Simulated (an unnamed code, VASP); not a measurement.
# MoS2: VASP beside the unnamed code

Aim: how closely do two programs agree when they are given the same cell, functional and k mesh? The cell is taken from a series of runs on this material, whose earlier steps may have relaxed, scaled, displaced or heated it; both programs get it as it stands.

Method: plane waves, with VASP 6.6.1 beside it; PBEsol, in the unnamed code.

## Step 1: Starting point

The cell holds 3 atoms: 1 Mo and 2 S. Its edges and angles: a = 3.141 Å, b = 3.259 Å, c = 30.000 Å, α = 90.0°, β = 90.0°, γ = 118.8°. Vacuum lies along c.

## Step 2: VASP: zone-centre phonons, PBEsol, pair 1

Second derivatives magnify differences that forces hide, and they need a tight electronic threshold.

Lines of VASP's logs that name or quote its potential files are left out.

Input file INCAR:

```
SYSTEM = MoS2
PREC = Accurate
ENCUT = 500
EDIFF = 1E-08
NELM = 120
ISMEAR = 0
SIGMA = 0.01
LREAL = .FALSE.
ALGO = Normal
GGA = PS
NBANDS = 19
LASPH = .TRUE.
LORBIT = 11
LWAVE = .FALSE.
LCHARG = .FALSE.
ISIF = 2
LDIPOL = .TRUE.
IDIPOL = 3
DIPOL = 0.5 0.5 0.333
LVHAR = .TRUE.
IBRION = 8
GGA_COMPAT = .FALSE.
EFERMI = MIDGAP
NELMDL = -8
KPAR = 2
```

Input file POSCAR:

```
MoS2
1.0
    3.1406000642      0.0000000000      0.0000000000
   -1.5703000321      2.8558314107      0.0000000000
    0.0000000000      0.0000000000     30.0000000000
Mo S
1 2
Direct
    0.3349474004      0.6698948007      0.3333333333
    0.6658596332      0.3317192663      0.3843913740
    0.6658596332      0.3317192663      0.2822752926
```

Input file KPOINTS:

```
Automatic mesh
0
Gamma
12 12 1
0 0 0
```

Potentials, in the order of the species: Mo_sv and S (PBE family, release 64).

Run with:

```sh
$ mpirun -np 2 vasp_std
```

Numbers of over 12 decimals in the logs are rounded to 6 here.

What it wrote:

```text
[banner, memory and clock lines left out]
running    2 mpi-ranks, on    1 nodes
 distrk:  each k-point on    1 cores,    2 groups
 distr:  one band on    1 cores,    1 groups

 POSCAR found type information on POSCAR MoS
 POSCAR found :  2 types and       3 ions
|                                                                             |
|               ----> ADVICE to this user running VASP <----                  |
|                                                                             |
|     You enforced a specific xc type in the INCAR file but a different       |
|     [... a line on the potential file left out ...]
|     I HOPE YOU KNOW WHAT YOU ARE DOING!                                     |
|                                                                             |

 LDA part: xc-table for (Slater+PW92), standard interpolation
 POSCAR, INCAR and KPOINTS ok, starting setup
 FFT: planning ... GRIDC
 FFT: planning ... GRID_SOFT
 FFT: planning ... GRID
 WAVECAR not read
 entering main loop
       N       E                     dE             d eps       ncg     rms          rms(c)
DAV:   1     0.148047906492E+03    0.14805E+03   -0.12664E+04  2306   0.995E+02
DAV:   2    -0.109827909514E+02   -0.15903E+03   -0.15474E+03  2293   0.212E+02
DAV:   3    -0.247239783026E+02   -0.13741E+02   -0.13684E+02  2263   0.575E+01
DAV:   4    -0.248952693050E+02   -0.17129E+00   -0.17078E+00  2191   0.724E+00
DAV:   5    -0.248986885255E+02   -0.34192E-02   -0.34187E-02  2181   0.985E-01
DAV:   6    -0.248988192109E+02   -0.13069E-03   -0.13068E-03  2211   0.175E-01
DAV:   7    -0.248988256506E+02   -0.64397E-05   -0.64396E-05  2209   0.345E-02
DAV:   8    -0.248988260020E+02   -0.35135E-06   -0.35126E-06  2248   0.746E-03    0.243E+01
DAV:   9    -0.237456425866E+02    0.11532E+01   -0.11813E+01  1745   0.209E+01    0.868E+00
DAV:  10    -0.235512684872E+02    0.19437E+00   -0.54860E+00  1783   0.135E+01    0.589E+00
DAV:  11    -0.233442066264E+02    0.20706E+00   -0.10767E+00  1855   0.632E+00    0.153E+00
DAV:  12    -0.233446891577E+02   -0.48253E-03   -0.39798E-02  2108   0.122E+00    0.817E-01
DAV:  13    -0.233408015085E+02    0.38876E-02   -0.21785E-02  1870   0.942E-01    0.153E-01
DAV:  14    -0.233405112343E+02    0.29027E-03   -0.75544E-04  1890   0.195E-01    0.588E-02
[...]
DAV:  23    -0.233408536072E+02   -0.83766E-05   -0.22712E-07  1850   0.129E-03    0.412E-04
DAV:  24    -0.233408569407E+02   -0.33335E-05   -0.71892E-08  1934   0.913E-04    0.521E-04
DAV:  25    -0.233408597063E+02   -0.27656E-05   -0.73256E-08  1787   0.747E-04    0.217E-04
DAV:  26    -0.233408602938E+02   -0.58755E-06   -0.36447E-09  1740   0.214E-04    0.124E-04
DAV:  27    -0.233408605434E+02   -0.24956E-06   -0.47691E-10  1471   0.102E-04    0.674E-05
DAV:  28    -0.233408606061E+02   -0.62723E-07    0.57400E-10  1219   0.492E-05    0.410E-05
DAV:  29    -0.233408606268E+02   -0.20684E-07    0.68997E-10  1126   0.378E-05    0.151E-05
DAV:  30    -0.233408606313E+02   -0.44602E-08    0.73874E-10  1051   0.198E-05
   1 F= -.23340861E+02 E0= -.23340861E+02  d E =0.000000E+00
 Linear response reoptimize wavefunctions to high precision
DAV:   1    -0.233408606327E+02   -0.14479E-08    0.78033E-10  1171   0.111E-05
DAV:   2    -0.233408606327E+02   -0.54570E-11    0.79381E-10  1123   0.418E-06
 Linear response DOF=           6
 Linear response progress:
  Degree of freedom:   1/  6
       N       E                     dE             d eps       ncg     rms          rms(c)
RMM:   1    -0.767105646400E+00   -0.76711E+00    0.37393E+00  3083   0.202E+01
RMM:   2    -0.564684238060E+00    0.20242E+00   -0.27830E-01  4226   0.350E+00    0.197E-01
RMM:   3    -0.563679314366E+00    0.10049E-02   -0.80325E-03  5328   0.544E-01    0.107E-01
RMM:   4    -0.562454677530E+00    0.12246E-02   -0.56301E-04  6159   0.183E-01    0.364E-02
RMM:   5    -0.562297416524E+00    0.15726E-03    0.17184E-04  6433   0.540E-02    0.740E-03
RMM:   6    -0.562390261782E+00   -0.92845E-04    0.86873E-05  5877   0.188E-02    0.203E-03
RMM:   7    -0.562429218404E+00   -0.38957E-04    0.16690E-05  6186   0.778E-03    0.111E-03
[...]
RMM:   6    -0.571564368673E+00   -0.44591E-04   -0.21593E-05  3271   0.188E-02    0.479E-03
RMM:   7    -0.571610564215E+00   -0.46196E-04   -0.53635E-06  3160   0.919E-03    0.165E-03
RMM:   8    -0.571629155173E+00   -0.18591E-04   -0.28615E-06  3557   0.396E-03    0.462E-04
RMM:   9    -0.571624431359E+00    0.47238E-05   -0.16583E-06  3395   0.173E-03    0.135E-04
RMM:  10    -0.571625816096E+00   -0.13847E-05   -0.85563E-07  3603   0.810E-04    0.646E-05
RMM:  11    -0.571626569384E+00   -0.75329E-06   -0.27487E-07  3637   0.456E-04    0.345E-05
RMM:  12    -0.571626825665E+00   -0.25628E-06   -0.22803E-07  3798   0.263E-04    0.230E-05
RMM:  13    -0.571627086573E+00   -0.26091E-06   -0.73917E-08  3607   0.167E-04    0.165E-05
RMM:  14    -0.571627376265E+00   -0.28969E-06   -0.37510E-08  3381   0.122E-04    0.801E-06
RMM:  15    -0.571627234324E+00    0.14194E-06   -0.11951E-09  3193   0.802E-05    0.498E-06
RMM:  16    -0.571627363918E+00   -0.12959E-06   -0.24754E-08  3274   0.629E-05    0.259E-06
RMM:  17    -0.571627348214E+00    0.15703E-07    0.74738E-09  3665   0.444E-05    0.843E-07
[...]
RMM:  12    -0.718259942623E+00   -0.14360E-04   -0.23524E-06  3064   0.272E-03    0.451E-04
RMM:  13    -0.718262759948E+00   -0.28173E-05    0.28666E-06  3244   0.112E-03    0.459E-04
RMM:  14    -0.718259639567E+00    0.31204E-05   -0.33644E-07  3238   0.433E-04    0.297E-04
[...]
RMM:  20    -0.718237145776E+00    0.31684E-06    0.64008E-08  3074   0.652E-05    0.522E-06
RMM:  21    -0.718237098933E+00    0.46842E-07   -0.28449E-08  3094   0.384E-05    0.214E-06
RMM:  22    -0.718237260026E+00   -0.16109E-06   -0.61253E-09  2992   0.368E-05    0.295E-06
RMM:  23    -0.718237386422E+00   -0.12640E-06   -0.20823E-08  3027   0.314E-05    0.988E-07
RMM:  24    -0.718237583644E+00   -0.19722E-06   -0.11771E-08  2973   0.312E-05    0.869E-07
RMM:  25    -0.718237622428E+00   -0.38784E-07   -0.16177E-09  2927   0.281E-05    0.341E-07
RMM:  26    -0.718237681248E+00   -0.58820E-07   -0.21835E-08  2949   0.289E-05    0.232E-07
RMM:  27    -0.718237684955E+00   -0.37069E-08   -0.43714E-09  2531   0.274E-05    0.859E-08
 first order change of Fermi-energy   0.17614E+00
 force on displaced ion       1 direction 3 :  -0.000  -0.005 -62.332
 Linear response progress:
  Degree of freedom:   4/  6
       N       E                     dE             d eps       ncg     rms          rms(c)
RMM:   1    -0.105217002937E+00   -0.10522E+00   -0.12408E-01  6942   0.177E+00
RMM:   2    -0.910480431253E-01    0.14169E-01   -0.11696E-02  4707   0.551E-01    0.124E-01
RMM:   3    -0.913961580788E-01   -0.34811E-03   -0.50152E-04  4807   0.124E-01    0.706E-02
RMM:   4    -0.916320142306E-01   -0.23586E-03   -0.66336E-05  4916   0.487E-02    0.139E-02
RMM:   5    -0.916150992955E-01    0.16915E-04   -0.39043E-06  5229   0.105E-02    0.569E-03
RMM:   6    -0.915951537230E-01    0.19946E-04   -0.23037E-07  5054   0.390E-03    0.186E-03
RMM:   7    -0.916042122819E-01   -0.90586E-05   -0.89676E-08  4963   0.135E-03    0.506E-04
RMM:   8    -0.916038635042E-01    0.34878E-06   -0.81265E-08  5344   0.343E-04    0.142E-04
RMM:   9    -0.916032471915E-01    0.61631E-06    0.11744E-09  5140   0.118E-04    0.414E-05
RMM:  10    -0.916029959980E-01    0.25119E-06   -0.48498E-08  5080   0.797E-05    0.146E-05
RMM:  11    -0.916031008983E-01   -0.10490E-06   -0.41300E-08  5407   0.463E-05    0.491E-06
RMM:  12    -0.916031341825E-01   -0.33284E-07    0.25368E-08  5522   0.368E-05    0.145E-06
RMM:  13    -0.916031355375E-01   -0.13549E-08    0.29410E-08  5174   0.322E-05    0.628E-07
 first order change of Fermi-energy  -0.28720E-03
 force on displaced ion       2 direction 1 :  -9.776  -0.001   0.000
 Linear response progress:
  Degree of freedom:   5/  6
       N       E                     dE             d eps       ncg     rms          rms(c)
RMM:   1    -0.107876494438E+00   -0.10788E+00   -0.12656E-01  4021   0.178E+00
RMM:   2    -0.930924861109E-01    0.14784E-01   -0.11914E-02  2715   0.553E-01    0.127E-01
RMM:   3    -0.934407572323E-01   -0.34827E-03   -0.44928E-04  2806   0.125E-01    0.722E-02
RMM:   4    -0.936796622445E-01   -0.23891E-03   -0.67595E-05  2858   0.508E-02    0.165E-02
RMM:   5    -0.936711405552E-01    0.85217E-05   -0.87753E-06  2745   0.164E-02    0.102E-02
RMM:   6    -0.936520899082E-01    0.19051E-04   -0.11015E-06  2684   0.835E-03    0.325E-03
RMM:   7    -0.936471149984E-01    0.49749E-05   -0.12674E-07  3055   0.281E-03    0.156E-03
RMM:   8    -0.936539986452E-01   -0.68836E-05   -0.36829E-08  2774   0.106E-03    0.438E-04
RMM:   9    -0.936545741884E-01   -0.57554E-06    0.31562E-08  3079   0.339E-04    0.874E-05
RMM:  10    -0.936541276193E-01    0.44657E-06    0.18692E-08  2968   0.110E-04    0.424E-05
RMM:  11    -0.936537181299E-01    0.40949E-06    0.58258E-09  2881   0.864E-05    0.127E-05
RMM:  12    -0.936538359686E-01   -0.11784E-06    0.24931E-08  3010   0.471E-05    0.548E-06
RMM:  13    -0.936538236615E-01    0.12307E-07    0.35312E-08  3056   0.378E-05    0.240E-06
RMM:  14    -0.936538183926E-01    0.52688E-08    0.25145E-08  2763   0.315E-05    0.174E-06
 first order change of Fermi-energy  -0.49886E-01
 force on displaced ion       2 direction 2 :  -0.000  -9.215   0.753
 Linear response progress:
  Degree of freedom:   6/  6
       N       E                     dE             d eps       ncg     rms          rms(c)
RMM:   1    -0.204608214160E+00   -0.20461E+00   -0.27736E-01  4251   0.226E+00
RMM:   2    -0.150529840176E+00    0.54078E-01   -0.25431E-02  2749   0.784E-01    0.393E-01
RMM:   3    -0.146125980297E+00    0.44039E-02   -0.18236E-02  2825   0.449E-01    0.298E-01
RMM:   4    -0.144926511099E+00    0.11995E-02   -0.12959E-03  2507   0.164E-01    0.154E-01
RMM:   5    -0.145124242479E+00   -0.19773E-03   -0.27236E-04  2715   0.811E-02    0.504E-02
RMM:   6    -0.145326738241E+00   -0.20250E-03   -0.57441E-05  2639   0.415E-02    0.260E-02
RMM:   7    -0.145350040599E+00   -0.23302E-04   -0.92532E-06  2608   0.208E-02    0.966E-03
RMM:   8    -0.145462000328E+00   -0.11196E-03   -0.31708E-06  2879   0.885E-03    0.321E-03
RMM:   9    -0.145479286354E+00   -0.17286E-04   -0.53257E-07  2717   0.247E-03    0.203E-03
RMM:  10    -0.145559988504E+00   -0.80702E-04   -0.26124E-06  2819   0.461E-03    0.107E-03
RMM:  11    -0.145583052657E+00   -0.23064E-04   -0.56072E-07  2860   0.199E-03    0.666E-04
RMM:  12    -0.145603076251E+00   -0.20024E-04   -0.89002E-07  2964   0.187E-03    0.291E-04
RMM:  13    -0.145601663685E+00    0.14126E-05    0.15209E-07  2867   0.531E-04    0.188E-04
RMM:  14    -0.145605352937E+00   -0.36893E-05   -0.46340E-07  3007   0.910E-04    0.813E-05
[...]
RMM:  19    -0.145600199907E+00    0.44329E-06   -0.24785E-09  3017   0.683E-05    0.884E-06
RMM:  20    -0.145600088223E+00    0.11168E-06   -0.48580E-08  2945   0.492E-05    0.146E-06
RMM:  21    -0.145600109425E+00   -0.21202E-07   -0.31610E-08  2769   0.358E-05    0.906E-07
RMM:  22    -0.145600149290E+00   -0.39865E-07   -0.40847E-08  2830   0.367E-05    0.108E-06
RMM:  23    -0.145600202360E+00   -0.53070E-07   -0.49870E-08  2619   0.325E-05    0.797E-07
RMM:  24    -0.145600257767E+00   -0.55407E-07   -0.31095E-08  2729   0.318E-05    0.326E-07
RMM:  25    -0.145600287646E+00   -0.29880E-07   -0.59026E-08  2719   0.311E-05    0.338E-07
RMM:  26    -0.145600294746E+00   -0.70995E-08   -0.15728E-08  2409   0.305E-05    0.118E-07
 first order change of Fermi-energy   0.30975E+00
 force on displaced ion       2 direction 3 :  -0.000   0.759 -10.036
 Linear response finished
```

OUTCAR, selected parts (step 2):

```text
ion  position               nearest neighbor table
   1  0.335  0.670  0.333-   3 2.40   3 2.40   2 2.40   2 2.40   3 2.43   2 2.43
   2  0.666  0.332  0.384-   1 2.40   1 2.40   1 2.43
   3  0.666  0.332  0.282-   1 2.40   1 2.40   1 2.43

  LATTYP: Found a base centered orthorhombic cell.
 ALAT       =     3.1406000642
 B/A-ratio  =     1.8186533480
 C/A-ratio  =     9.5523146490

 Subroutine GETGRP returns: Found  4 space group operations
 (whereof  2 operations were pure point group operations)

The static configuration has the point symmetry C_1h.
 The point group associated with its full space group is C_2v.

 Found     43 irreducible k-points:

   k-points           NKPTS =     43   k-points in BZ     NKDIM =     43   number of bands    NBANDS=     19

   dimension x,y,z NGX =    24 NGY =   24 NGZ =  224
   dimension x,y,z NGXF=    48 NGYF=   48 NGZF=  448

   ENCUT  =  500.0 eV  36.75 Ry    6.06 a.u.   5.73  5.94 54.70*2*pi/ulx,y,z

   NELECT =      26.0000    total number of electrons

 k-points in reciprocal lattice and weights: Automatic mesh
   0.00000000  0.00000000  0.00000000       0.007
   0.08333333 -0.00000000  0.00000000       0.028
   0.16666667  0.00000000  0.00000000       0.028
   0.25000000  0.00000000  0.00000000       0.028
   0.33333333 -0.00000000  0.00000000       0.028
   0.41666667  0.00000000  0.00000000       0.028
   0.50000000  0.00000000  0.00000000       0.014
   0.00000000  0.08333333  0.00000000       0.014
   0.08333333  0.08333333  0.00000000       0.028
[...]
0.16666667  0.41666667  0.00000000       0.014
   0.00000000  0.50000000  0.00000000       0.007

 dipolmoment           0.000000      0.000000      0.000000 electrons x Angstroem

 average (electrostatic) potential at core
       1 -84.8132       2 -94.6951       3 -94.6951

  Total       -0.8334101     -3.3767071     -0.0191912      0.0000000      0.0000000      0.0000000
  in kB       -4.9625268    -20.1065482     -0.1142740      0.0000000      0.0000000      0.0000000
  external PRESSURE =      -8.3944497 kB  Pullay stress =       0.0000000 kB

  energy-cutoff  :      500.00
  volume of cell :      269.07
      direct lattice vectors                 reciprocal lattice vectors
     3.140600064  0.000000000  0.000000000     0.318410488  0.175080363  0.000000000
    -1.570300032  2.855831411  0.000000000     0.000000000  0.350160726  0.000000000
     0.000000000  0.000000000 30.000000000     0.000000000  0.000000000  0.033333333

 POSITION                                       TOTAL-FORCE (eV/Angst)
 -----------------------------------------------------------------------------------
      0.00000      1.91311     10.00000         0.000000     -0.001031      0.000000
      1.57030      0.94733     11.53174        -0.000000      0.000516      0.001352
      1.57030      0.94733      8.46826        -0.000000      0.000516     -0.001352
 -----------------------------------------------------------------------------------
    total drift:                               -0.000001     -0.000178      0.000045

 Eigenvectors and eigenvalues of the dynamical matrix
 ----------------------------------------------------

   1 f  =   14.457709 THz    90.840466 2PiTHz  482.257269 cm-1    59.792254 meV
             X         Y         Z           dx          dy          dz
      0.000000  1.913107 10.000000     0.000000   -0.000000    0.893630
      1.570300  0.947334 11.531741    -0.000000    0.038393   -0.315022
      1.570300  0.947334  8.468259    -0.000000   -0.038393   -0.315022

   2 f  =   12.132173 THz    76.228694 2PiTHz  404.685748 cm-1    50.174615 meV
             X         Y         Z           dx          dy          dz
      0.000000  1.913107 10.000000     0.000000   -0.152864    0.000000
      1.570300  0.947334 11.531741    -0.000000    0.131963   -0.686223
      1.570300  0.947334  8.468259    -0.000000    0.131963    0.686223

   3 f  =   11.372894 THz    71.458003 2PiTHz  379.358923 cm-1    47.034491 meV
             X         Y         Z           dx          dy          dz
      0.000000  1.913107 10.000000    -0.632749    0.000000    0.000000
      1.570300  0.947334 11.531741     0.547553   -0.000000   -0.000000
      1.570300  0.947334  8.468259     0.547553   -0.000000    0.000000

   4 f  =   10.943988 THz    68.763104 2PiTHz  365.052143 cm-1    45.260677 meV
             X         Y         Z           dx          dy          dz
      0.000000  1.913107 10.000000     0.000000    0.614254    0.000000
      1.570300  0.947334 11.531741    -0.000000   -0.531270   -0.170581
      1.570300  0.947334  8.468259    -0.000000   -0.531270    0.170581

   5 f  =    8.453684 THz    53.116060 2PiTHz  281.984531 cm-1    34.961610 meV
             X         Y         Z           dx          dy          dz
      0.000000  1.913107 10.000000    -0.000000    0.000000    0.000000
      1.570300  0.947334 11.531741     0.707107   -0.000000   -0.000000
      1.570300  0.947334  8.468259    -0.707107    0.000000   -0.000000

   6 f  =    8.211760 THz    51.596011 2PiTHz  273.914836 cm-1    33.961096 meV
             X         Y         Z           dx          dy          dz
      0.000000  1.913107 10.000000     0.000000    0.000000    0.062873
      1.570300  0.947334 11.531741    -0.000000   -0.705701    0.003169
      1.570300  0.947334  8.468259     0.000000    0.705701    0.003169

   7 f/i=    0.002656 THz     0.016686 2PiTHz    0.088582 cm-1     0.010983 meV
             X         Y         Z           dx          dy          dz
      0.000000  1.913107 10.000000     0.000000   -0.774160    0.000000
      1.570300  0.947334 11.531741     0.000000   -0.447591    0.000153
      1.570300  0.947334  8.468259     0.000000   -0.447591   -0.000153

   8 f/i=    0.003168 THz     0.019903 2PiTHz    0.105663 cm-1     0.013101 meV
             X         Y         Z           dx          dy          dz
      0.000000  1.913107 10.000000     0.774357    0.000000    0.000000
      1.570300  0.947334 11.531741     0.447421    0.000000   -0.000000
      1.570300  0.947334  8.468259     0.447421    0.000000    0.000000

   9 f/i=    6.522890 THz    40.984524 2PiTHz  217.580176 cm-1    26.976492 meV
             X         Y         Z           dx          dy          dz
      0.000000  1.913107 10.000000    -0.000000    0.000000    0.444380
      1.570300  0.947334 11.531741    -0.000000    0.022638    0.633049
      1.570300  0.947334  8.468259    -0.000000   -0.022638    0.633049

 ELASTIC MODULI CONTR FROM IONIC RELAXATION (kBar)
 Direction    XX          YY          ZZ          XY          YZ          ZX
 --------------------------------------------------------------------------------
 XX         -68.3136    -60.2222   -182.7008      0.0000      0.0000     -0.0000
 YY         -60.2222    -76.2397   -198.7598     -0.0000     -0.0000     -0.0000
 ZZ        -182.7008   -198.7598   -550.0130     -0.0000     -0.0000     -0.0000
 XY           0.0000     -0.0000     -0.0000    -12.4620     -0.0000     -0.0000
 YZ           0.0000     -0.0000     -0.0000     -0.0000   -269.9666      0.0000
 ZX          -0.0000     -0.0000     -0.0000      0.0000      0.0000   -234.1485
 --------------------------------------------------------------------------------

 vacuum level on the upper side and lower side of the slab         2.543         2.543
```

This run has no spin polarisation, so a moment on Mo, if there is one, isn't seen. The gap is read on the k-mesh alone, so it is an upper bound where the band edges lie off the mesh. Energies printed during the response cycles are not total energies of the cell. The PAW data sets were made with PBE, which is usual practice but a small mismatch for other functionals.

## Correction: the dipole correction in a response run

The input of VASP's phonon run in step 2 combines linear response (IBRION = 8) with the dipole correction (LDIPOL). VASP doesn't warn of that, but in this version the combination can spoil the modes that move atoms along the normal. The modes show it: a free slab can be moved in any direction at no cost, so three of them must be zero, yet only two lie within 10 cm⁻¹ of zero.

The rerun leaves the dipole correction out. Changes to INCAR:

```diff
-LDIPOL = .TRUE.
-IDIPOL = 3
-DIPOL = 0.5 0.5 0.333
-LVHAR = .TRUE.
-KPAR = 2
+KPAR = 4
```

KPAR shares the k points among the ranks. The runs of the test:

| run | LDIPOL |
| --- | --- |
| first run | on |
| rerun | off |
| finite displacements | on |

The modes in cm⁻¹, with imaginary ones negative and each column sorted, so that a row need not be the same vibration throughout:

| no. | first run | rerun | finite displacements |
| --- | --- | --- | --- |
| 1 | -217.6 | -0.1 | -0.1 |
| 2 | -0.1 | -0.1 | 0.0 |
| 3 | -0.1 | -0.1 | 0.0 |
| 4 | 273.9 | 273.4 | 273.3 |
| 5 | 282.0 | 282.0 | 281.9 |
| 6 | 365.1 | 365.0 | 365.0 |
| 7 | 379.4 | 379.4 | 379.3 |
| 8 | 404.7 | 404.5 | 404.5 |
| 9 | 482.3 | 459.9 | 460.0 |

Finite displacements (IBRION = 6) are an independent check, and do work with the dipole correction. Row by row, the rerun and that check differ by at most 0.2 cm⁻¹. The first run was on 2 MPI ranks of Intel Xeon 6975P-C (Granite Rapids), shared host. The new runs used another build of VASP 6.6.1, on 4 MPI ranks of AMD EPYC (Zen 3) in a virtual machine, shared host.

Row by row, the first run and the rerun differ most at no. 1 (-217.6 against -0.1 cm⁻¹) and no. 9 (482.3 against 459.9 cm⁻¹). The new values replace the first ones. The other numbers above are still those of the first settings.

(Continued in part 2 of 3.)

[Lines on the potential files, build, host, timing and source positions are cut from VASP's logs without a mark.]

[Logs are printed without paths, hosts, clocks, repeated set-up lines and the standing remarks that a program may print on its own settings, such as how far it seeks lower states.]

[Hosts, paths, dates, database ids (printed as entryN), source tags and the programs' standing remarks are cut or masked in the printed files.]

[VASP runs that did not converge can be left out without a line of their own.]
